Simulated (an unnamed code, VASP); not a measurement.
# Cross-check of GaSb between VASP and the unnamed code, part 2 of 2

Wanted: the spread between two codes on one cell, functional and k mesh. The structure shown comes from an earlier run, which isn't shown and may have moved the atoms alone.

VASP 6.6.1 and the unnamed code.

So far: Set-up; the unnamed code: elastic constants, LDA.

## (3) VASP: elastic constants, LDA

Level of this step: LDA; plane waves and PAW (Ga_d, Sb) (VASP).

The same cell, functional (in two slightly different forms), mesh and smearing now go to VASP, with its own data sets.

Lines of VASP's logs that name or quote its potential files are left out.

Contents of INCAR:

```
SYSTEM = GaSb
PREC = Accurate
ENCUT = 500
EDIFF = 1E-08
NELM = 120
ISMEAR = -1
SIGMA = 1
LREAL = .FALSE.
ALGO = Normal
GGA = CA
NBANDS = 15
LORBIT = 11
LWAVE = .FALSE.
LCHARG = .FALSE.
ISIF = 3
IBRION = 6
NFREE = 2
POTIM = 0.015
NSW = 1
LASPH = .TRUE.
GGA_COMPAT = .FALSE.
KPAR = 2
```

Contents of POSCAR:

```
GaSb
1.0
    0.0000000000      3.1343056504      3.1343056504
    3.1343056504      0.0000000000      3.1343056504
    3.1343056504      3.1343056504      0.0000000000
Ga Sb
1 1
Direct
    0.0000000000      0.0000000000      0.0000000000
    0.2500000000      0.2500000000      0.2500000000
```

Contents of KPOINTS:

```
Automatic mesh
0
Gamma
14 14 14
0 0 0
```

PAW data sets: Ga_d and Sb (LDA family, release 64).

Command:

```console
$ mpirun -np 2 vasp_std
```

Some long numbers in the logs are rounded to 6 decimals here.

Log:

```text
[banner, memory and clock lines left out]
running    2 mpi-ranks, on    1 nodes
 distrk:  each k-point on    1 cores,    2 groups
 distr:  one band on    1 cores,    1 groups

 POSCAR found type information on POSCAR GaSb
 POSCAR found :  2 types and       2 ions
 LDA part: xc-table for (Slater(with rela. corr.)+CA(PZ))
 , standard interpolation
 POSCAR, INCAR and KPOINTS ok, starting setup
 FFT: planning ... GRIDC
 FFT: planning ... GRID_SOFT
 FFT: planning ... GRID
 WAVECAR not read
 entering main loop
       N       E                     dE             d eps       ncg     rms          rms(c)
DAV:   1     0.781223720956E+02    0.78122E+02   -0.84351E+03  3128   0.141E+03
DAV:   2    -0.350492585223E+01   -0.81627E+02   -0.78883E+02  3582   0.293E+02
DAV:   3    -0.971331326240E+01   -0.62084E+01   -0.61697E+01  3799   0.676E+01
DAV:   4    -0.982540292525E+01   -0.11209E+00   -0.11203E+00  3782   0.101E+01
DAV:   5    -0.982819007703E+01   -0.27872E-02   -0.27868E-02  4119   0.142E+00    0.261E+00
DAV:   6    -0.978583132420E+01    0.42359E-01   -0.38271E-02  4115   0.325E+00    0.148E+00
DAV:   7    -0.976796700268E+01    0.17864E-01   -0.21851E-02  4014   0.139E+00    0.192E-01
DAV:   8    -0.976770229055E+01    0.26471E-03   -0.23398E-03  3891   0.632E-01    0.417E-02
DAV:   9    -0.976772958755E+01   -0.27297E-04   -0.13501E-04  3860   0.103E-01    0.200E-02
DAV:  10    -0.976772985924E+01   -0.27169E-06   -0.93292E-06  4152   0.387E-02    0.413E-03
DAV:  11    -0.976773009941E+01   -0.24017E-06   -0.11703E-06  3603   0.710E-03    0.132E-03
DAV:  12    -0.976773009051E+01    0.89021E-08   -0.17105E-07  4185   0.351E-03    0.243E-04
DAV:  13    -0.976773009714E+01   -0.66302E-08   -0.52176E-08  2708   0.635E-04
   1 F= -.97677301E+01 E0= -.82497890E+01  d E =-.303588E+01
[... from here on, the cycles between the ionic steps are left out ...]
   2 F= -.97667096E+01 E0= -.82258062E+01  d E =-.308181E+01
   3 F= -.97658049E+01 E0= -.82701484E+01  d E =-.299131E+01
  10 F= -.97665149E+01 E0= -.82483861E+01  d E =-.303626E+01
  11 F= -.97665146E+01 E0= -.82483859E+01  d E =-.303626E+01
  12 F= -.97665149E+01 E0= -.82483862E+01  d E =-.303626E+01
  13 F= -.97665146E+01 E0= -.82483861E+01  d E =-.303626E+01
  14 F= -.97672297E+01 E0= -.82492074E+01  d E =-.303604E+01
  15 F= -.97672296E+01 E0= -.82492075E+01  d E =-.303604E+01
  16 F= -.97672329E+01 E0= -.82492106E+01  d E =-.303604E+01
 Finite differences progress:
  Degree of freedom:   8/  8
  Displacement:        1/  2
  Total:              15/ 16
 bond charge predicted
       N       E                     dE             d eps       ncg     rms          rms(c)
DAV:   1    -0.976685095125E+01    0.38191E-03   -0.13874E-01 12917   0.160E+00    0.848E-02
DAV:   2    -0.976725154983E+01   -0.40060E-03   -0.45090E-03 16844   0.433E-01    0.388E-02
DAV:   3    -0.976723393685E+01    0.17613E-04   -0.93507E-05 16403   0.909E-02    0.124E-02
DAV:   4    -0.976723269367E+01    0.12432E-05   -0.91506E-06 17541   0.277E-02    0.270E-03
DAV:   5    -0.976723276619E+01   -0.72516E-07   -0.14242E-06 14717   0.109E-02    0.763E-04
DAV:   6    -0.976723278788E+01   -0.21696E-07   -0.21259E-07 17355   0.179E-03    0.306E-04
DAV:   7    -0.976723280103E+01   -0.13148E-07   -0.13144E-07  9528   0.581E-04    0.653E-05
DAV:   8    -0.976723280980E+01   -0.87693E-08   -0.90743E-08  9164   0.283E-04
  17 F= -.97672328E+01 E0= -.82492105E+01  d E =-.303604E+01
 Finite differences progress:
  Degree of freedom:   8/  8
  Displacement:        2/  2
  Total:              16/ 16
```

OUTCAR, selected parts (step 3):

```text
ion  position               nearest neighbor table
   1  0.000  0.000  0.000-   2 2.71   2 2.71   2 2.71   2 2.71
   2  0.250  0.250  0.250-   1 2.71   1 2.71   1 2.71   1 2.71

  LATTYP: Found a face centered cubic cell.
 ALAT       =     6.2686113008

 Subroutine GETGRP returns: Found 24 space group operations
 (whereof 24 operations were pure point group operations)

The static configuration has the point symmetry T_d .

 Found    104 irreducible k-points:

   k-points           NKPTS =    104   k-points in BZ     NKDIM =    104   number of bands    NBANDS=     15

   dimension x,y,z NGX =    32 NGY =   32 NGZ =   32
   dimension x,y,z NGXF=    64 NGYF=   64 NGZF=   64

   ENCUT  =  500.0 eV  36.75 Ry    6.06 a.u.   8.08  8.08  8.08*2*pi/ulx,y,z

   NELECT =      18.0000    total number of electrons

 k-points in reciprocal lattice and weights: Automatic mesh
   0.00000000  0.00000000  0.00000000       0.000
   0.07142857  0.00000000  0.00000000       0.003
   0.14285714  0.00000000  0.00000000       0.003
   0.21428571  0.00000000  0.00000000       0.003
   0.28571429  0.00000000  0.00000000       0.003
   0.35714286  0.00000000  0.00000000       0.003
   0.42857143  0.00000000  0.00000000       0.003
   0.50000000  0.00000000  0.00000000       0.001
   0.07142857  0.07142857  0.00000000       0.002
[...]
-0.28571429  0.42857143  0.21428571       0.009
  -0.28571429  0.50000000  0.21428571       0.004

 average (electrostatic) potential at core
       1 -67.4366       2 -89.4996

 E-fermi :   4.0504

 k-point     1 :       0.0000    0.0000    0.0000
  band No.  band energies     occupation
    ...
      6      -7.1715      1.99997
      7       3.2729      1.37030
      8       3.8143      1.11750
      9       3.8550      1.09740
     10       3.8942      1.07796
     11       6.6571      0.13742
     12       6.6877      0.13355
     13       6.7198      0.12961
     14       9.4446      0.00904
     15      12.3346      0.00050

 k-point     2 :       0.0714    0.0000    0.0000
  band No.  band energies     occupation
    ...
      6      -7.1237      1.99997
      7       2.5010      1.64967
      8       3.7615      1.14347
      9       3.8134      1.11795
     10       4.3478      0.85239
     11       6.7697      0.12369
     12       6.7999      0.12023
     13       6.8332      0.11653
     14       9.7419      0.00673
     15      11.9515      0.00074

 k-point     3 :       0.1429    0.0000    0.0000
  band No.  band energies     occupation
    ...
      6      -6.9826      1.99997
      7       1.4419      1.86281
      8       3.5660      1.23756
      9       3.6161      1.21379
     10       4.6167      0.72420
     11       7.0415      0.09566
     12       7.0876      0.09155
     13       7.3140      0.07369
     14      10.4330      0.00338
     15      11.5165      0.00114

  Total        0.0281937      0.0297820      0.0297820      0.0000000      0.0932190      0.0000000
  in kB        0.7335134      0.7748371      0.7748371      0.0000000      2.4252758      0.0000000
  external PRESSURE =       0.7610625 kB  Pullay stress =       0.0000000 kB

  energy-cutoff  :      500.00
  volume of cell :       61.58
      direct lattice vectors                 reciprocal lattice vectors
     0.000000000  3.134305650  3.134305650    -0.159524965  0.159524965  0.159524965
     3.134305650  0.000000000  3.134305650     0.159524965 -0.159524965  0.159524965
     3.134305650  3.134305650  0.000000000     0.159524965  0.159524965 -0.159524965

 POSITION                                       TOTAL-FORCE (eV/Angst)
 -----------------------------------------------------------------------------------
      0.00000      0.00000      0.00000        -0.066255     -0.000000     -0.000000
      1.55215      1.56715      1.56715         0.066255      0.000000      0.000000
 -----------------------------------------------------------------------------------
    total drift:                                0.000086      0.000000      0.000000

  FREE ENERGIE OF THE ION-ELECTRON SYSTEM (eV)
  ---------------------------------------------------
  free  energy   TOTEN  =        -9.7672328098 eV

  energy  without entropy=       -6.7311882713  energy(sigma->0) =       -8.24921054

  SYMMETRIZED ELASTIC MODULI (kBar)
 Direction    XX          YY          ZZ          XY          YZ          ZX
 --------------------------------------------------------------------------------
 XX         339.3457    275.0132    275.0132     -0.0000      0.0000     -0.0000
 YY         275.0132    339.3457    275.0132      0.0000      0.0000      0.0000
 ZZ         275.0132    275.0132    339.3457     -0.0000      0.0000     -0.0000
 XY          -0.0000      0.0000     -0.0000    282.4004      0.0000      0.0000
 YZ           0.0000      0.0000      0.0000      0.0000    282.4004      0.0000
 ZX          -0.0000      0.0000     -0.0000      0.0000      0.0000    282.4004
 --------------------------------------------------------------------------------

 Eigenvectors and eigenvalues of the dynamical matrix
 ----------------------------------------------------

   1 f  =    4.941139 THz    31.046092 2PiTHz  164.818654 cm-1    20.434899 meV
             X         Y         Z           dx          dy          dz
      0.000000  0.000000  0.000000    -0.325772   -0.728550   -0.000000
      1.567153  1.567153  1.567153     0.245969    0.550079   -0.000000

   2 f  =    4.941139 THz    31.046092 2PiTHz  164.818654 cm-1    20.434899 meV
             X         Y         Z           dx          dy          dz
      0.000000  0.000000  0.000000     0.000000    0.000000    0.798068
      1.567153  1.567153  1.567153     0.000000   -0.000000   -0.602568

   3 f  =    4.941139 THz    31.046092 2PiTHz  164.818654 cm-1    20.434899 meV
             X         Y         Z           dx          dy          dz
      0.000000  0.000000  0.000000    -0.728550    0.325772    0.000000
      1.567153  1.567153  1.567153     0.550079   -0.245969    0.000000

   4 f/i=    0.005404 THz     0.033954 2PiTHz    0.180258 cm-1     0.022349 meV
             X         Y         Z           dx          dy          dz
      0.000000  0.000000  0.000000     0.600384   -0.046365    0.021837
      1.567153  1.567153  1.567153     0.795176   -0.061408    0.028922

   5 f/i=    0.005404 THz     0.033954 2PiTHz    0.180258 cm-1     0.022349 meV
             X         Y         Z           dx          dy          dz
      0.000000  0.000000  0.000000    -0.050798   -0.572401    0.181286
      1.567153  1.567153  1.567153    -0.067279   -0.758114    0.240103

   6 f/i=    0.005404 THz     0.033954 2PiTHz    0.180258 cm-1     0.022349 meV
             X         Y         Z           dx          dy          dz
      0.000000  0.000000  0.000000     0.006794   -0.182470   -0.574236
      1.567153  1.567153  1.567153     0.008999   -0.241671   -0.760543

 ELASTIC MODULI CONTR FROM IONIC RELAXATION (kBar)
 Direction    XX          YY          ZZ          XY          YZ          ZX
 --------------------------------------------------------------------------------
 XX          -0.0000     -0.0000      0.0000     -0.0000      0.0000      0.0000
 YY          -0.0000     -0.0000     -0.0000     -0.0000     -0.0000      0.0000
 ZZ           0.0000     -0.0000     -0.0000      0.0000     -0.0000      0.0000
 XY          -0.0000     -0.0000      0.0000   -227.0699     -0.0000      0.0000
 YZ           0.0000     -0.0000     -0.0000     -0.0000   -227.0699     -0.0000
 ZX           0.0000      0.0000      0.0000      0.0000     -0.0000   -227.0699
 --------------------------------------------------------------------------------

 TOTAL ELASTIC MODULI (kBar)
 Direction    XX          YY          ZZ          XY          YZ          ZX
 --------------------------------------------------------------------------------
 XX         339.3457    275.0132    275.0132     -0.0000      0.0000     -0.0000
 YY         275.0132    339.3457    275.0132      0.0000     -0.0000      0.0000
 ZZ         275.0132    275.0132    339.3457      0.0000      0.0000      0.0000
 XY          -0.0000      0.0000      0.0000     55.3305     -0.0000      0.0000
 YZ           0.0000     -0.0000      0.0000     -0.0000     55.3305     -0.0000
 ZX          -0.0000      0.0000      0.0000      0.0000     -0.0000     55.3305
 --------------------------------------------------------------------------------

 total charge
# of ion       s       p       d       tot
------------------------------------------
    1        0.982   0.666   9.957  11.606
    2        1.178   1.235   0.037   2.451
--------------------------------------------------
tot          2.161   1.901   9.994  14.056

[... 3 further parts left out ...]
```

CONTCAR:

```
GaSb
   1.00000000000000
     0.0000000000000000    3.1343056504000000    3.1343056504000000
     3.1343056504000000    0.0000000000000000    3.1343056504000000
     3.1343056504000000    3.1343056504000000    0.0000000000000000
  Ga              Sb
     1     1
Direct
     0.0000000000000000    0.0000000000000000    0.0000000000000000
     0.2523928744789274    0.2476071255210727    0.2476071255210727
```

The last energy, forces, stress and levels in OUTCAR belong to the last displaced cell, not to the cell of POSCAR.

Levels, forces or a CONTCAR printed for this step are those of its last displaced cell, not of the structure at rest.

## (4) Differences

Known differences besides the potentials themselves: the two LDA forms differ slightly; the data sets hold 28 valence electrons in the unnamed code (on its default PAW (the set named soft_2) files) and 18 in VASP; the cutoff is 420 eV in the unnamed code and 500 eV in VASP; VASP's log shows a relativistic correction to its local exchange, the unnamed code's none; VASP takes each elastic constant from one size of strain, the unnamed code from those that its log lists. Total energies have different zeros and are not compared.

Compared:

| quantity | unnamed code | VASP | difference |
| --- | --- | --- | --- |
| C11 (GPa) | 33.3 | 33.9 | -1.82 % |
| C22 (GPa) | 33.3 | 33.9 | -1.82 % |
| C33 (GPa) | 33.3 | 33.9 | -1.82 % |
| C12 (GPa) | 26.9 | 27.5 | -2.25 % |
| C13 (GPa) | 26.9 | 27.5 | -2.25 % |
| C23 (GPa) | 26.9 | 27.5 | -2.25 % |
| C44 (GPa) | 5.4 | 5.5 | -1.78 % |
| C55 (GPa) | 5.4 | 5.5 | -1.78 % |
| C66 (GPa) | 5.4 | 5.5 | -1.78 % |

## (5) Results

```
difference in C12 (elastic constants, LDA) : -2.3 %
```

**Reading.** The difference in C12 is -2.3 % (elastic constants, LDA), within the 5 % picked in this series as the mark of a large difference. The data sets hold unlike numbers of valence electrons (28 in the unnamed code and 18 in VASP), so part of the differences may come from the potentials. How closely two codes agree says nothing of how well the functional describes the real material.

## A fault in the set-up: a smearing far too wide

VASP's elastic run in step 3 has SIGMA = 1 eV, an electronic temperature of about 11600 K. That lifts electrons from the bonding bands into the antibonding ones and softens the crystal, so its constants aren't those of the ground state.

Below, "first run" is VASP's elastic run in step 3. The reruns have a narrow Gaussian smearing, and test the mesh too. The cell needs mending first: a single point on a 14×14×14 mesh with the new setting shows a stress of up to 4.5 GPa on it. It is relaxed there (ISIF = 3; 2 runs), which takes its volume from 30.79 to 27.76 Å³ an atom, and the series runs on that cell. The relaxation frees the cell's shape and the atoms too, within their symmetry. So the new constants are those of the relaxed structure (space group No. 216), which lies 0.047 eV an atom below the first run's on that mesh, and needn't be the material's lowest. Changes from the first run's INCAR to the rerun's:

```diff
-ISMEAR = -1
+ISMEAR = 0
-SIGMA = 1
+SIGMA = 0.02
-KPAR = 2
+KPAR = 4
```

The rerun's KPOINTS:

```
Automatic mesh
0
Gamma
22 22 22
0 0 0
```

KPAR sets how the ranks divide the work, and VASP may round the number of bands up to suit it. The runs side by side:

| run | k mesh | ISMEAR | SIGMA (eV) | volume (Å³/atom) | C11 (GPa) | C12 (GPa) | C44 (GPa) |
| --- | --- | --- | --- | --- | --- | --- | --- |
| first run | 14×14×14 | -1 | 1 | 30.79 | 33.9 | 27.5 | 5.5 |
| the same again | 14×14×14 | -1 | 1 | 30.79 | 33.9 | 27.4 | 5.5 |
| test | 16×16×16 | 0 | 0.02 | 27.76 | 86.5 | 39.9 | 42.3 |
| test | 18×18×18 | 0 | 0.02 | 27.76 | 86.7 | 40.0 | 42.4 |
| rerun | 22×22×22 | 0 | 0.02 | 27.76 | 86.8 | 40.0 | 42.4 |

The last three rows agree within 0.3 GPa, so the tabulated values have converged to about that. The first run was on 2 MPI ranks of Intel Xeon Platinum 8259CL at 2.50GHz (Skylake/Cascade Lake), shared host. The later ones used another build of VASP 6.6.1, on AMD EPYC (Zen 3, Zen 4 and Zen 5) in virtual machines on shared hosts.

C11 goes from 33.9 to 86.8 GPa, C12 goes from 27.5 to 40.0 GPa (+45.6 %) and C44 goes from 5.5 to 42.4 GPa. The first constants, modes and cell are no properties of GaSb. The unnamed code's run of that pair had the same setting and wasn't repeated, so the pair only shows how the two programs differ on such a set-up.

[Lines on the potential files, build, host, timing and source positions are cut from VASP's logs without a mark.]

[Logs are printed without paths, hosts, clocks, repeated set-up lines and the standing remarks that a program may print on its own settings, such as how far it seeks lower states.]

[Hosts, paths, dates, database ids (printed as entryN), source tags and the programs' standing remarks are cut or masked in the printed files.]

[VASP runs that did not converge can be left out without a line of their own.]
